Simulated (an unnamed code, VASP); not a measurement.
# Te: VASP beside the unnamed code, part 2 of 2

Aim: how closely do two programs agree when they are given the same cell, functional and k mesh? The cell is taken from a series of runs on this material, whose earlier steps may have relaxed, scaled, displaced or heated it; both programs get it as it stands.

VASP 6.6.1 and the unnamed code.

So far: Set-up; VASP: G0W0 gap, PBE0 form with 15 % exact exchange with an exact-exchange share of 0.15.

### Step 3. The unnamed code: G0W0 gap, PBE0 form with 15 % exact exchange with an exact-exchange share of 0.15

Level of this step: the unnamed code beside VASP: G0W0 on Kohn-Sham DFT, plane waves, PBE0 form with 15 % exact exchange (unnamed code).

The unnamed code runs on its PAW soft_1 files.

The same cell, functional and mesh now go to the unnamed code, which takes its cutoff from its data sets.

File input.yaml:

```yaml
crystal:
  lattice:
    - [4.4572, 0.0, 0.0]
    - [-2.2286, 3.8600484297, 0.0]
    - [0.0, 0.0, 5.929]
  atoms:
    - { symbol: Te, position: [0.2633, 0.0, 0.3333333333] }
    - { symbol: Te, position: [0.0, 0.2633, 0.6666666667] }
    - { symbol: Te, position: [0.7367, 0.7367, 0.0] }
kpoints:
  mp_grid: { grid: [6, 6, 4] }
hamiltonian:
  xc: { exchange: pbe, correlation: pbe, exx: { coeff: 0.15 } }
  pseudopotentials: { kind: paw, paw: { folder: soft_1 } }
scf:
  occupations: { method: fixed }
gw:
  n_empty_bands: 425
  ecut_chi: 150.0
  qp_bands: [v2, c2]
  qp_kpoints: band_edges
  screening: { model: contour_deformation }
```

Launch:

```
$ dft run input.yaml --threads 2 --pin off --max-ram 73728MiB --backend cuda --events-out ev --progress --plain --runs-dir out --devices 1 --max-vram 13GiB
```

Numbers of over 12 decimals in the logs are rounded to 6 here.

The program printed:

```text
GPUs: using 1 of 1 available (devices: 1).
Engine: dft, x86_64-unknown-linux-gnu
Pseudopotentials: kind: paw
Pseudopotential: Te, paw, valence charge 16, recommended cutoff 420 eV (normal), soft_1/Te.paw
Functional definition: unnamed
  parameter a_1 = 0.15
  exchange = (1 - a_1)*pbe_x + a_1*exact_x
  correlation = pbe_c
davidson cushion auto → on  (no smearing: the cushion is to keep the highest requested band from converging to the state above it; pin scf.eigensolver.cushion to override)
device memory: the entry about to start is reckoned to put 1.0 GiB on a device that reports 42.7 GiB free (of which the cap on the GPU budget leaves the run 13.0 GiB)
GPU FFT provider: cuFFT
GPU libraries: cuBLAS 13.8.2, cuFFT 12.4.0, cuSOLVER 12.3.4
Crystal: 3 atoms, lattice volume = 102.008 Å³
Basis set: ecut = 420 eV, 2017 PW (Γ)
Bands: 29, of which v1, the nominal top of the filled ones, is band 24 counted from 1 (23 counted from 0)
Symmetry: 6 space group operations
Space group: P3121 (ITA 152), of the structure as read, at distance tolerance 4.7e-5 Å
k-points: 24 of 144 (time reversal used)
Non-local potential: Te, projectors of the file, l = 0: 2, l = 1: 2, l = 2: 2, l = 3: 1
PAW form: soft (Blöchl's): semilocal exchange-correlation on the pseudo side does not see the compensation charge
PAW frozen core: Te, regenerated for the run's functional, and the local potential with it (the file was generated under x = pbe(κ = 0.804, μ = 0.219515), c = pbe(β = 0.066725))
PAW one-centre angular grid: Te, 590 points (default); XC on 64 Gauss nodes
Initial density: superposition of atomic densities (chi_scale 0.1, normalization cell)
Initial wavefunctions: pseudopotential atomic-orbital guess
GPU buffer pool allocated for 36000 grid points (all kernels)
GPU transforms: local potential and band sums: pruned to the plane-wave sphere, on 30×30×40
Functional: x = pbe(κ = 0.804, μ = 0.219515), c = pbe(β = 0.066725), warm-up for x = 0.85 pbe(κ = 0.804, μ = 0.219515) + 0.15 exact, c = pbe(β = 0.066725)
iter 1 solved again at ethr=4.09e-4 eV; its pass at ethr=1.00e-1 eV (dr2=1.96e-1 eV) is discarded
SCF iter   1: F=—  HF=-20940.144026 eV  |F-HF|=—  |Δ(HF+E_count)|=         —  Δρ=1.60e-2  dr2=1.91e-1  ethr=4.09e-4  ⟨swp⟩=6.4  Hψ=4207  notcnv=0
preconditioner: auto → none  [insulator: Δε(μ)=0.240 eV  Ē_g=8.688 eV  n_scr=22 (ndim 8)  ℏωp=15.6 eV  f_vac=0.011]
SCF iter   2: F=—  HF=-20940.127597 eV  |F-HF|=—  |Δ(HF+E_count)|=   1.64e-2  Δρ=7.41e-3  dr2=3.74e-2  ethr=3.98e-4  ⟨swp⟩=2.0  Hψ=1536  notcnv=0
iter 3 solved again at ethr=6.26e-6 eV; its pass at ethr=7.80e-5 eV (dr2=3.00e-3 eV) is discarded
SCF iter   3: F=—  HF=-20940.129945 eV  |F-HF|=—  |Δ(HF+E_count)|=   2.35e-3  Δρ=1.49e-3  dr2=3.01e-3  ethr=6.26e-6  ⟨swp⟩=3.1  Hψ=3381  notcnv=0
SCF iter   4: F=—  HF=-20940.129172 eV  |F-HF|=—  |Δ(HF+E_count)|=   7.73e-4  Δρ=4.24e-4  dr2=9.02e-5  ethr=6.26e-6  ⟨swp⟩=3.2  Hψ=1986  notcnv=0
SCF iter   5: F=—  HF=-20940.129199 eV  |F-HF|=—  |Δ(HF+E_count)|=   2.78e-5  Δρ=9.65e-5  dr2=9.35e-6  ethr=1.88e-7  ⟨swp⟩=3.8  Hψ=2189  notcnv=0
SCF iter   6: F=-20940.129193 eV  HF=-20940.129193 eV  |F-HF|=2.93e-7  |Δ(HF+E_count)|=   5.92e-6  Δρ=2.08e-5  dr2=4.45e-7  ethr=1.95e-8  ⟨swp⟩=3.0  Hψ=2224  notcnv=0
SCF 1 stopped early in 6 iterations: F = -20940.129193 eV  dr2 = 4.45e-7
  greatest PAW one-centre occupation: 0.998 electrons in one spin orbital (limit 2), on the Te atom at site 1 (counted from 0), in its partial waves of l = 2
device memory: the entry about to start is reckoned to put 1.5 GiB (of the 1.6 GiB reckoned in all, the device holds 0.1 GiB already) on a device that reports 42.7 GiB free (of which the cap on the GPU budget leaves the run 12.9 GiB)
GPU FFT provider: cuFFT
GPU libraries: cuBLAS 13.8.2, cuFFT 12.4.0, cuSOLVER 12.3.4
Initial density: handed on by an earlier stage of this run
Initial wavefunctions: those handed on with the density
GPU buffer pool allocated for 36000 grid points (all kernels)
GPU transforms: local potential and band sums: pruned to the plane-wave sphere, on 30×30×40
Functional: x = 0.85 pbe(κ = 0.804, μ = 0.219515) + 0.15 exact, c = pbe(β = 0.066725)
Exchange kernel: α = 0.1500, full range, Wigner–Seitz truncation, v(0) = 20656.4841 eV·Å³, q-mesh 6×6×4, nearest image of the exchange supercell L = 23.72 Å, pair-density grid 20×20×27, without the augmentation charges, whose exchange is taken in its separable form by FFT convolution over the k-point mesh (sized by the pseudopotential files, 27×27×40 at the most), smooth part of the exact exchange by density-matrix convolution in up to 4.44 GiB of GPU memory as planned if the GPU has room (build and FFT work areas not counted)
Frozen-core exchange: fock
SCF iter   1: F=—  HF=-20946.407375 eV  |F-HF|=—  |Δ(HF+E_count)|=         —  Δρ=2.41e-3  dr2=4.93e-3  ethr=9.27e-9  ⟨swp⟩=10.0  Hψ=4409  notcnv=0
[...]
iter 3 solved again at ethr=1.66e-11 eV; its pass at ethr=1.76e-10 eV (dr2=7.97e-9 eV) is discarded
SCF iter   3: F=-20946.412187 eV  HF=-20946.412187 eV  |F-HF|=2.20e-9  |Δ(HF+E_count)|=   2.49e-8  Δρ=4.32e-6  dr2=1.05e-8  ethr=1.66e-11  ⟨swp⟩=3.0  Hψ=3374  notcnv=0
SCF 3 converged in 3 iterations: F = -20946.412187 eV  dr2 = 1.05e-8
[...]
Exchange-term sweep: 21 of 24 (spin, k) points
Exchange-term sweep: 22 of 24 (spin, k) points
Exchange-term sweep: 23 of 24 (spin, k) points
Exchange-term sweep: 24 of 24 (spin, k) points
G₀W₀ screening: q 1/24
[... further progress lines ...]
hybrid SCF converged: 2 outer / 9 inner (+6 warm-up), last move |dexx| = 6.81e-7 eV, tail = 3.01e-8 eV
Stability not checked: this state was not tested for a lower state beside it, because the functional holds exact exchange (a hybrid, or Hartree-Fock), whose exchange loop this test does not read (fock_operator; see scf.lower_state_search)
Free energy (F): -20946.412187 eV
Frozen-core exchange: fock
Harris-Foulkes:  -20946.412187 eV  (|F-HF|=2.20e-9)
Internal energy: -20946.412187 eV  (E = F + TS)
E sigma→0 (E₀):  -20946.412187 eV
Fermi energy:    8.360887 eV
--- Per-component energies (eV) ---
  E_band       = -872.866993
  E_kinetic    = 514.338957
  E_local      = -4943.044769  (includes V_loc(G=0)·N_el)
  E_nonlocal   = 191.673439
  E_hartree    = 2459.837733
  E_xc         = -317.024639
  E_vxc        = -264.168570  (∫ρ·V_xc dr)
  E_exx        = -92.855119  (= α·E_x^exact, valence–valence)
  E_paw        = -13972.132017  (= ΣΔE_a)
  E_vpaw       = -1105.631522  (= ΣTr[D̂ρ^β])
  E_aug_tail   = 0.000271  (compensation charges beyond the density's cutoff)
  E_ewald      = -4786.899832
  E_core_change = -0.306209  (= ΣΔE_core)
  E_smearing   = -0.000000  (= −TS)
  E_closure    = -0.000000  (closes the sum)
  Σ components = -20946.412187   (vs F -20946.412187, Δ=7.28e-12)
--- Band table (eV; the first three rows and the last of 24) ---
  k-point 0: bands = [... 20 lower, 5.4144, 6.5374, 6.5374, 7.4933, 10.0568, 10.0568]
  k-point 1: bands = [... 20 lower, 5.6731, 6.6979, 6.7672, 7.4277, 9.7249, 9.7402]
  k-point 2: bands = [... 20 lower, 5.4918, 6.8463, 7.1852, 7.1852, 9.4999, 9.5945]
  k-point 23: bands = [... 20 lower, 2.9622, 7.2165, 8.3609, 8.3609, 9.1082, 10.4641]
  guard bands above this table: 3 of the run's 29 bands. The solve was not asked for them (output.publish_guard_bands: true or output.eigenvalues: true publishes all)
--- G₀W₀: contour deformation, 7 samples at zero and on the imaginary axis and 1 off it, 144 q-points, 425 empty bands' worth ---
  eigenvalues of the whole cell's RPA ε∞ on this k-mesh (on a slab, of 1 + 4πα/V) = 25.4571, 25.4571, 27.5274; static W/v taken at q = 0 is 0.038207
  bands read: the sum over 449 bands ends inside a degenerate multiplet in 1 slot, whose members it reads at an even weight; the widest, k=0: bands 449 to 450 (counted from 1) at 1/2 each
  gw.qp_kpoints: band_edges: 11 of 24 stored k-points solved, in 1 pass; an edge of the gap read off the rows below is read off those points alone
    valence top: of the k-points left out ik 20 came nearest to being solved in a further pass, in band 24 (counted from 1, as in the quasiparticle table): it holds the edge there only if its correction is more favourable than any solved in that band by at least 0.539 eV; those differ by 0.038 eV
    conduction bottom: of the k-points left out ik 1 came nearest to being solved in a further pass, in band 26 (counted from 1, as in the quasiparticle table): it holds the edge there only if its correction is more favourable than any solved in that band by at least 0.537 eV; those differ by 0.067 eV
    ik  band        ε_KS         Σx   Σc(E_QP)       V_xc       Z   E_QP_lin       E_QP  E_QP is
     2    23      7.1852   -15.3399     1.1757   -14.0350  0.7475     7.0555     7.0560  root
     2    24      7.1852   -15.3399     1.1757   -14.0350  0.7475     7.0555     7.0560  root
     2    25      9.4999   -10.1718    -3.1845   -13.0697  0.7627     9.2147     9.2132  root
     2    26      9.5945    -9.5900    -3.4306   -12.7347  0.7707     9.3101     9.3086  root
     3    23      7.3426   -15.4811     1.0557   -14.2975  0.7506     7.2143     7.2148  root
     3    24      7.5086   -15.2155     0.9373   -14.1430  0.7539     7.3729     7.3734  root
     3    25      9.8627   -10.4776    -3.3833   -13.5918  0.7625     9.5950     9.5935  root
     3    26      9.9775   -10.4760    -3.4458   -13.6478  0.7585     9.7050     9.7034  root
     4    23      7.2740   -15.2414     1.0607   -14.0512  0.7503     7.1439     7.1444  root
     4    24      7.4321   -15.5304     0.8687   -14.5403  0.7538     7.3103     7.3107  root
     4    25      9.6813   -10.3978    -3.2113   -13.3235  0.7640     9.3973     9.3958  root
     4    26      9.8946   -10.1210    -3.4536   -13.2976  0.7643     9.6191     9.6175  root
     7    23      7.2436   -15.1923     0.8936   -14.1670  0.7534     7.1114     7.1119  root
     7    24      7.4448   -15.4622     1.0111   -14.3178  0.7526     7.3110     7.3115  root
     7    25      9.9221   -10.1638    -3.3823   -13.2649  0.7637     9.6425     9.6409  root
     7    26     10.1169    -9.9383    -3.5075   -13.1645  0.7622     9.8372     9.8355  root
     8    23      6.8386   -14.9708     1.0161   -13.8432  0.7466     6.7267     6.7271  root
     8    24      7.7967   -14.8031     0.4989   -14.1608  0.7616     7.6529     7.6533  root
     8    25      9.7997   -10.7201    -3.1315   -13.5662  0.7648     9.5158     9.5143  root
     8    26     10.4793    -9.9869    -3.5106   -13.2133  0.7580    10.1970    10.1951  root
    11    23      7.1589   -14.8897     0.9139   -13.8443  0.7524     7.0269     7.0274  root
    11    24      7.4290   -15.4661     0.9689   -14.3629  0.7536     7.2943     7.2948  root
    11    25      9.9144   -10.0610    -3.3561   -13.1287  0.7659     9.6278     9.6261  root
    11    26     10.0358    -9.8760    -3.4454   -13.0413  0.7640     9.7574     9.7558  root
[...]
19    23      7.0800   -15.0161     0.8091   -14.0975  0.7508     6.9702     6.9705  root
    19    24      7.9540   -15.0554     0.4646   -14.4498  0.7621     7.8124     7.8129  root
    19    25      9.9277   -10.9696    -3.1974   -13.8899  0.7608     9.6521     9.6506  root
    19    26     10.6712   -10.3918    -3.5269   -13.6397  0.7517    10.3942    10.3922  root
    23    23      8.3609   -15.4394     0.4333   -14.8468  0.7645     8.2010     8.2015  root
    23    24      8.3609   -15.4394     0.4333   -14.8468  0.7645     8.2010     8.2015  root
    23    25      9.1082   -10.6894    -3.1464   -13.6025  0.7693     8.8759     8.8750  root
    23    26     10.4641   -10.2070    -3.5012   -13.4464  0.7558    10.2041    10.2024  root
```

Elapsed: 1.7 min, on 1 × NVIDIA H100 80GB HBM3 (shared by up to 6 runs) with 2 threads of AMD EPYC 7R13 (Zen 3), shared host; peak memory 2.5 GiB.

The column dr2 measures how far the density is from self-consistency, as an energy; F and HF (Harris–Foulkes) agree once it is small.

### Step 4. Side by side

Known differences besides the potentials themselves: exact exchange at q = 0 is treated differently, which shows on coarse meshes; VASP keeps PBE cores, the unnamed code makes them for the functional; fixed occupations in the unnamed code, narrow Gaussian smearing in VASP; the data sets hold 48 valence electrons in the unnamed code (on its PAW soft_1 files) and 18 in VASP; the cutoff is 420 eV in the unnamed code and 300 eV in VASP; the unnamed code integrates over frequency by contour deformation, VASP on a grid of NOMEGA points; the unnamed code's G0W0 levels solve the quasiparticle equation, VASP's are linearised. Total energies have different zeros and are not compared.

Compared:

```
                   quantity  unnamed  VASP  difference
  G0W0 gap on the mesh (eV)    0.67  0.69       -0.02
Kohn-Sham gap under it (eV)    0.75  0.74       +0.01
```

### Step 5. What came out

```json
{"difference in G0W0 gap on the mesh (G0W0 gap, PBE0 form with 15 % exact exchange with an exact-exchange share of 0.15)": "-0.020 eV"}
```

What this shows: The difference in G0W0 gap on the mesh is -0.020 eV (G0W0 gap, PBE0 form with 15 % exact exchange with an exact-exchange share of 0.15). The data sets hold unlike numbers of valence electrons (48 in the unnamed code and 18 in VASP), so part of the differences comes from the potentials. Such differences can come from data sets, numerical settings and the points named under the comparisons, not from the functional's error against experiment.

[Lines on the potential files, build, host, timing and source positions are cut from VASP's logs without a mark.]

[Logs are printed without paths, hosts, clocks, repeated set-up lines and the standing remarks that a program may print on its own settings, such as how far it seeks lower states.]

[Hosts, paths, dates, database ids (printed as entryN), source tags and the programs' standing remarks are cut or masked in the printed files.]
